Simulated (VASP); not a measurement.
# Te3W (Pm-3m) in VASP: vibrations by perturbation theory with PBE

Aim: the vibrations by perturbation theory of Te3W with PBE.

All numbers are computed with VASP 6.6.1; they aren't measurements. Logs are shortened: lines on timing, memory, paths and dates and some standing lists are left out, and cuts for length are marked.

### Step 1. The cell of the first run

It takes space group Pm-3m (No. 221, cubic). Conventional cell: a = 5.405 Å, b = 5.405 Å, c = 5.405 Å, α = 90.00°, β = 90.00°, γ = 90.00°. Within 3.6 Å of Te (site symmetry 4/mmm) lie 2 W at 2.70 Å. W (site symmetry m-3m) has 6 Te at 2.70 Å within 3.6 Å.

### Step 2. Vibrations by perturbation theory, PBE (39.47 Å³/atom)

The input, INCAR:

```
SYSTEM = Te3W
PREC = Accurate ; ENCUT = 520
EDIFF = 1E-8 ; ISMEAR = -1
SIGMA = 0.15 ; LREAL = .FALSE.
LASPH = .TRUE. ; NELM = 80
ALGO = Normal ; ISIF = 2
LWAVE = .FALSE. ; LCHARG = .TRUE.
GGA = PE ; IBRION = 8
NSW = 1
```

The input, KPOINTS:

```
Automatic mesh
0
G
  8 8 8
  0 0 0
```

The input, POSCAR:

```
Te3W
1.0
    5.4049488949      0.0000000000      0.0000000000
    0.0000000000      5.4049488949      0.0000000000
    0.0000000000      0.0000000000      5.4049488949
Te W
3 1
Direct
    0.0000000000      0.0000000000      0.5000000000
    0.0000000000      0.5000000000      0.0000000000
    0.5000000000      0.0000000000      0.0000000000
    0.0000000000      0.0000000000      0.0000000000
```

Potentials or basis: VASP PAW PBE potentials, release 64 (Te, W_sv).

Launch:

```bash
$ cat potpaw_PBE.64/Te/POTCAR potpaw_PBE.64/W_sv/POTCAR > POTCAR
$ mpirun -np 1 vasp_std > vasp.out
```

OUTCAR:

```text
SYSTEM = Te3W
   PREC = Accurate
   ENCUT = 520
   EDIFF = 1E-8
   ISMEAR = -1
   LREAL = .FALSE.
   LASPH = .TRUE.
   NELM = 80
   ISIF = 2
   GGA = PE
   IBRION = 8
   NSW = 1

 ion  position               nearest neighbor table
   1  0.000  0.000  0.500-   4 2.70   4 2.70
   2  0.000  0.500  0.000-   4 2.70   4 2.70
   3  0.500  0.000  0.000-   4 2.70   4 2.70
   4  0.000  0.000  0.000-   1 2.70   2 2.70   3 2.70   1 2.70   2 2.70   3 2.70

  LATTYP: Found a simple cubic cell.
 ALAT       =     5.4049488949

  Lattice vectors:

 A1 = (   5.4049488949,   0.0000000000,   0.0000000000)
 A2 = (   0.0000000000,   5.4049488949,   0.0000000000)
 A3 = (   0.0000000000,   0.0000000000,   5.4049488949)

Analysis of symmetry for initial positions (statically):
=====================================================================
 Subroutine PRICEL returns:
 Original cell was already a primitive cell.

 Routine SETGRP: Setting up the symmetry group for a
 simple cubic supercell.

 Subroutine GETGRP returns: Found 48 space group operations
 (whereof 48 operations were pure point group operations)
 out of a pool of 48 trial point group operations.

The static configuration has the point symmetry O_h .

Analysis of symmetry for dynamics (positions and initial velocities):
=====================================================================
 Subroutine PRICEL returns:
 Original cell was already a primitive cell.

 Routine SETGRP: Setting up the symmetry group for a
 simple cubic supercell.

 Subroutine GETGRP returns: Found 48 space group operations
 (whereof 48 operations were pure point group operations)
 out of a pool of 48 trial point group operations.

The dynamic configuration has the point symmetry O_h .

 Subroutine INISYM returns: Found 48 space group operations
 (whereof 48 operations are pure point group operations),
 and found     1 'primitive' translations

----------------------------------------------------------------------------------------

                                     Primitive cell

  volume of cell :     157.8973

  direct lattice vectors                    reciprocal lattice vectors
     5.404948895  0.000000000  0.000000000     0.185015625  0.000000000  0.000000000
     0.000000000  5.404948895  0.000000000     0.000000000  0.185015625  0.000000000
     0.000000000  0.000000000  5.404948895     0.000000000  0.000000000  0.185015625

  length of vectors
     5.404948895  5.404948895  5.404948895     0.185015625  0.185015625  0.185015625

  position of ions in fractional coordinates (direct lattice)
     0.000000000  0.000000000  0.500000000
     0.000000000  0.500000000  0.000000000
     0.500000000  0.000000000  0.000000000
     0.000000000  0.000000000  0.000000000

  ion indices of the primitive-cell ions
   primitive index   ion index
                 1           1
                 2           2
                 3           3
                 4           4

----------------------------------------------------------------------------------------
[... 110 lines left out ...]

 Free energy of the ion-electron system (eV)
  ---------------------------------------------------
  ext. energy  EPLUGINS =         0.00000000
  ---------------------------------------------------
  free energy    TOTEN  =       -20.09021669 eV

  energy without entropy =      -19.79413981  energy(sigma->0) =      -19.94217825

 E-fermi :   3.6716     XC(G=0):  -8.0256

 val. band max:        3.6055311915   @ k =   0.5000   0.1250   0.0000
 cond. band min:       3.7053008983   @ k =   0.1250   0.0000   0.0000
 fundamental gap:      0.0997697068
 Fermi energy:         3.6716003004

 k-point     1 :       0.0000    0.0000    0.0000
  band No.  band energies     occupation
      1     -71.3423      2.00000
      2     -35.5364      2.00000
      3     -35.5364      2.00000
      4     -35.5364      2.00000
      5      -8.6804      2.00000
      6      -7.0710      2.00000
[... 541 lines left out ...]
     19       4.6884      0.00227
     20       5.0391      0.00022

 [... further k-points ...]

------------------------ aborting loop because EDIFF is reached ----------------------------------------

  FORCE on cell =-STRESS in cart. coord.  units (eV):
  Direction    XX          YY          ZZ          XY          YZ          ZX
  --------------------------------------------------------------------------------------
  -------------------------------------------------------------------------------------
  Total       -1.0211762     -1.0211762     -1.0211762     -0.0000000     -0.0000000     -0.0000000
  in kB      -10.3618302    -10.3618302    -10.3618302     -0.0000000     -0.0000000     -0.0000000
  external PRESSURE =     -10.3618302 kB  Pullay stress =       0.0000000 kB

 VOLUME and BASIS-vectors are now :
 -----------------------------------------------------------------------------
  energy-cutoff  :      520.00
  volume of cell :      157.90
      direct lattice vectors                 reciprocal lattice vectors
     5.404948895  0.000000000  0.000000000     0.185015625  0.000000000  0.000000000
     0.000000000  5.404948895  0.000000000     0.000000000  0.185015625  0.000000000
     0.000000000  0.000000000  5.404948895     0.000000000  0.000000000  0.185015625

 POSITION                                       TOTAL-FORCE (eV/Angst)
 -----------------------------------------------------------------------------------
      0.00000      0.00000      2.70247         0.000000      0.000000      0.000000
      0.00000      2.70247      0.00000         0.000000      0.000000      0.000000
      2.70247      0.00000      0.00000         0.000000      0.000000      0.000000
      0.00000      0.00000      0.00000         0.000000      0.000000      0.000000
 -----------------------------------------------------------------------------------
    total drift:                               -0.000000     -0.000000     -0.000000

  FREE ENERGIE OF THE ION-ELECTRON SYSTEM (eV)
  ---------------------------------------------------
  free  energy   TOTEN  =       -20.0902166943 eV

  energy  without entropy=      -19.7941398081  energy(sigma->0) =      -19.94217825

[... ionic steps 2 to 12 ...]

--------------------------------------- Ionic step       13  -------------------------------------------

 Free energy of the ion-electron system (eV)
  ---------------------------------------------------
  ---------------------------------------------------
  free energy    TOTEN  =        -0.33832105 eV

  energy without entropy =       -0.33832122

------------------------ aborting loop because EDIFF is reached ----------------------------------------

 INTERNAL STRAIN TENSOR  FOR ION    4  DIRECTION 1   (eV/Angst):
 -----------------------------------------------------------------------------
    -0.06696  0.00000 -0.00000
    -0.00000  0.04122  0.00000
    -0.00000  0.00000  0.04122

 INTERNAL STRAIN TENSOR FOR ION    4 for displacements in x,y,z  (eV/Angst):
          X           Y           Z          XY          YZ          ZX
  --------------------------------------------------------------------------------
  x     0.00000     0.00000     0.00000     0.00000     0.00000     0.00000
  y     0.00000     0.00000     0.00000     0.00000     0.00000     0.00000
  z     0.00000     0.00000     0.00000     0.00000     0.00000     0.00000

 SECOND DERIVATIVES (NOT SYMMETRIZED)
 ------------------------------------
               1X          1Y          1Z          2X          2Y          2Z          3X          3Y          3Z          4X          4Y          4Z
  1X     0.286886    0.000000    0.000000   -0.182957    0.000000    0.000000    2.235539    0.000000    0.000000   -2.339468    0.000000    0.000000
  1Y     0.000000    0.286886    0.000000    0.000000    2.235539    0.000000    0.000000   -0.182957    0.000000    0.000000   -2.339468    0.000000
  1Z    -0.000000    0.000000   -8.946721    0.000000   -0.000000    2.232284   -0.000000    0.000000    2.232284   -0.000000    0.000000    4.482153
  2X    -0.182957    0.000000    0.000000    0.286886    0.000000    0.000000    2.235539    0.000000    0.000000   -2.339468    0.000000    0.000000
  2Y    -0.000000    2.232284   -0.000000    0.000000   -8.946721    0.000000    0.000000    2.232284   -0.000000    0.000000    4.482153   -0.000000
  2Z     0.000000    0.000000    2.235539    0.000000    0.000000    0.286886    0.000000    0.000000   -0.182957    0.000000    0.000000   -2.339468
  3X     2.232284   -0.000000   -0.000000    2.232284    0.000000   -0.000000   -8.946721    0.000000    0.000000    4.482153   -0.000000   -0.000000
  3Y     0.000000   -0.182957    0.000000    0.000000    2.235539    0.000000    0.000000    0.286886    0.000000    0.000000   -2.339468    0.000000
  3Z     0.000000    0.000000    2.235539    0.000000    0.000000   -0.182957    0.000000    0.000000    0.286886    0.000000    0.000000   -2.339468
  4X    -2.322020    0.000000   -0.000000   -2.322020   -0.000000   -0.000000    4.468610   -0.000000    0.000000    0.175429   -0.000000    0.000000
  4Y     0.000000   -2.322020    0.000000   -0.000000    4.468610    0.000000   -0.000000   -2.322020    0.000000    0.000000    0.175429   -0.000000
  4Z     0.000000   -0.000000    4.468610   -0.000000    0.000000   -2.322020    0.000000   -0.000000   -2.322020   -0.000000    0.000000    0.175429

 Eigenvectors and eigenvalues of the dynamical matrix
 ----------------------------------------------------

   1 f  =    4.714078 THz    29.619428 2PiTHz  157.244731 cm-1    19.495853 meV
             X         Y         Z           dx          dy          dz
      0.000000  0.000000  2.702474    -0.005815   -0.226365   -0.000000
      0.000000  2.702474  0.000000    -0.005815    0.878262    0.000000
      2.702474  0.000000  0.000000     0.022560   -0.226365   -0.000000
      0.000000  0.000000  0.000000    -0.009100   -0.354281    0.000000
[... 71 lines left out ...]
  12 f/i=    2.349175 THz    14.760305 2PiTHz   78.360060 cm-1     9.715405 meV
             X         Y         Z           dx          dy          dz
      0.000000  0.000000  2.702474    -0.471574    0.045211   -0.001065
      0.000000  2.702474  0.000000    -0.471574   -0.005188    0.009278
      2.702474  0.000000  0.000000     0.054113    0.045211    0.009278
      0.000000  0.000000  0.000000     0.736763   -0.070635   -0.014496

--------------------------------------------------------------------------------------------------------

 ELASTIC MODULI CONTR FROM IONIC RELAXATION (kBar)
 Direction    XX          YY          ZZ          XY          YZ          ZX
 --------------------------------------------------------------------------------
 XX           0.0000      0.0000      0.0000      0.0000      0.0000      0.0000
 YY           0.0000      0.0000      0.0000      0.0000      0.0000      0.0000
 ZZ           0.0000      0.0000      0.0000      0.0000      0.0000      0.0000
 XY           0.0000      0.0000      0.0000      0.0000      0.0000      0.0000
 YZ           0.0000      0.0000      0.0000      0.0000      0.0000      0.0000
 ZX           0.0000      0.0000      0.0000      0.0000      0.0000      0.0000
 --------------------------------------------------------------------------------
```

It took 58 min on 1 thread of Intel Xeon 8259CL, shared host; peak memory 0.92 GiB.

Results:

```
Highest phonon frequency at Γ, LO-TO splitting left out : 157 cm⁻¹
Most unstable mode                                      : 78i cm⁻¹
```

Phonon frequencies in cm⁻¹ (negative: imaginary):
| q point | frequencies |
| --- | --- |
| (0.000, 0.000, 0.000) | -78 -78 -78 -32 -32 -32 0 0 0 157 157 157 |

Caveat: the cell stands under pressure or tension, which shifts response properties; some modes are imaginary; spin-orbit coupling is left out, which moves the levels of the heavy elements.

A closer look at the VASP input:

There is a warning in the output of the VASP run above:

```
Your highest band is occupied at some k-points! Unless you are
performing a calculation for an insulator or semiconductor, without
unoccupied bands, you have included TOO FEW BANDS!! Please increase
the parameter NBANDS in file INCAR to ensure that the highest band
is unoccupied at all k-points. It is always recommended to include
a few unoccupied bands to accelerate the convergence of
molecular-dynamics runs (even for insulators or semiconductors),
since the presence of unoccupied bands improves wavefunction
prediction and helps to suppress 'band-crossings'.
```

With 20 bands the highest one wasn't always empty. A run without an empty band can't tell whether further states should be occupied, and if they should, its results are off.

The run was repeated with this line in the INCAR, and nothing else changed:

```
NBANDS = 28
```

The warning no longer appears.

|  | first run | second run |
| --- | --- | --- |
| lowest mode of the calculated cell (cm⁻¹) | -78 | -79 |
| highest mode of the calculated cell (cm⁻¹) | 157 | 157 |

A negative frequency stands for an imaginary one. Here the values hardly move, which could only be known by checking.

Both runs used VASP 6.6.1, the later one in a build with local bug fixes. The second took 13 min on one core of an Intel Xeon 6975P-C, on a shared host.
